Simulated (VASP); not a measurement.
The system is Si4C.

```
CELL_PARAMETERS angstrom
0.00000 3.30639 3.30639
3.30639 0.00000 3.30639
3.30639 3.30639 0.00000
ATOMIC_POSITIONS crystal
Si 0.37343 0.37343 0.37343
Si 0.37343 0.37343 0.87971
Si 0.37343 0.87971 0.37343
Si 0.87971 0.37343 0.37343
C 0.00000 0.00000 0.00000
```

```yaml
Program: VASP 6.6.1
Task: relaxation of cell and atoms
Functional: PBE
Potentials_or_basis: VASP PAW PBE potentials, release 64 (Si, C)
Cutoff: 600 eV
k_mesh: 4 × 4 × 4
Occupations: gaussian, width 0.1 eV
Spin: no spin polarisation
```

At the start: pressure 16.5 GPa; volume 14.46 Å³/atom.

Q: How do energy, volume and symmetry change on relaxing?

A: Over 5 steps the energy falls by 114.3 meV/atom and the volume is 16.74 Å³/atom (+15.8 %); space group F-43m (No. 216, to 0.05 Å).

The path:
| step | energy change (eV) | largest force (eV/Å) | pressure (GPa) | volume (Å³) |
| --- | --- | --- | --- | --- |
| 1 | 0.0000 | 1.4305 | 16.51 | 72.29 |
| 2 | -0.3687 | 1.3108 | -4.00 | 89.02 |
| 3 | -0.5426 | 0.6413 | 1.63 | 82.00 |
| 4 | -0.5633 | 0.2672 | -1.06 | 84.63 |
| 5 | -0.5715 | 0.0308 | -0.20 | 83.69 |

Final structure:
```xyz
5
Lattice="0.0000 3.4718 3.4718 3.4718 0.0000 3.4718 3.4718 3.4718 0.0000" Properties=species:S:1:pos:R:3 pbc="T T T"
Si    2.6094    2.6094    2.6094
Si    4.3341    4.3341    2.6094
Si    4.3341    2.6094    4.3341
Si    2.6094    4.3341    4.3341
C     0.0000    0.0000    0.0000
```

Caveat: the k points lie up to 0.39 Å⁻¹ apart in the final cell; the volume moved by over 15 % at a fixed basis, so the end points are rough.

Time and hardware: the PBE cell relaxation behind this (5 atoms in its input) took 2.4 min (wall time) on one MPI rank of AMD EPYC 7R13. The command was `mpirun -np 1 vasp_std > vasp.out`. The host was shared with other jobs, which can slow a run.

Follow-up:

The output of the VASP run above holds a warning:

```
Your highest band is occupied at some k-points! Unless you are
performing a calculation for an insulator or semiconductor, without
unoccupied bands, you have included TOO FEW BANDS!! Please increase
the parameter NBANDS in file INCAR to ensure that the highest band
is unoccupied at all k-points. It is always recommended to include
a few unoccupied bands to accelerate the convergence of
molecular-dynamics runs (even for insulators or semiconductors),
since the presence of unoccupied bands improves wavefunction
prediction and helps to suppress 'band-crossings'.
```

With 14 bands the highest one wasn't always empty. A run without an empty band can't tell whether further states should be occupied, and if they should, its results are off.

So the calculation was run again with this line in the INCAR, all else as before:

```
NBANDS = 20
```

The warning no longer appears.

|  | first run | second run |
| --- | --- | --- |
| relaxed volume per atom (Å³) | 16.74 | 16.74 |

Here the values hardly move, which could only be known by checking.

Both runs used VASP 6.6.1, the later one in a build with local bug fixes. The second took 68 s on one core of an Intel Xeon Platinum 8375C, on a shared host.
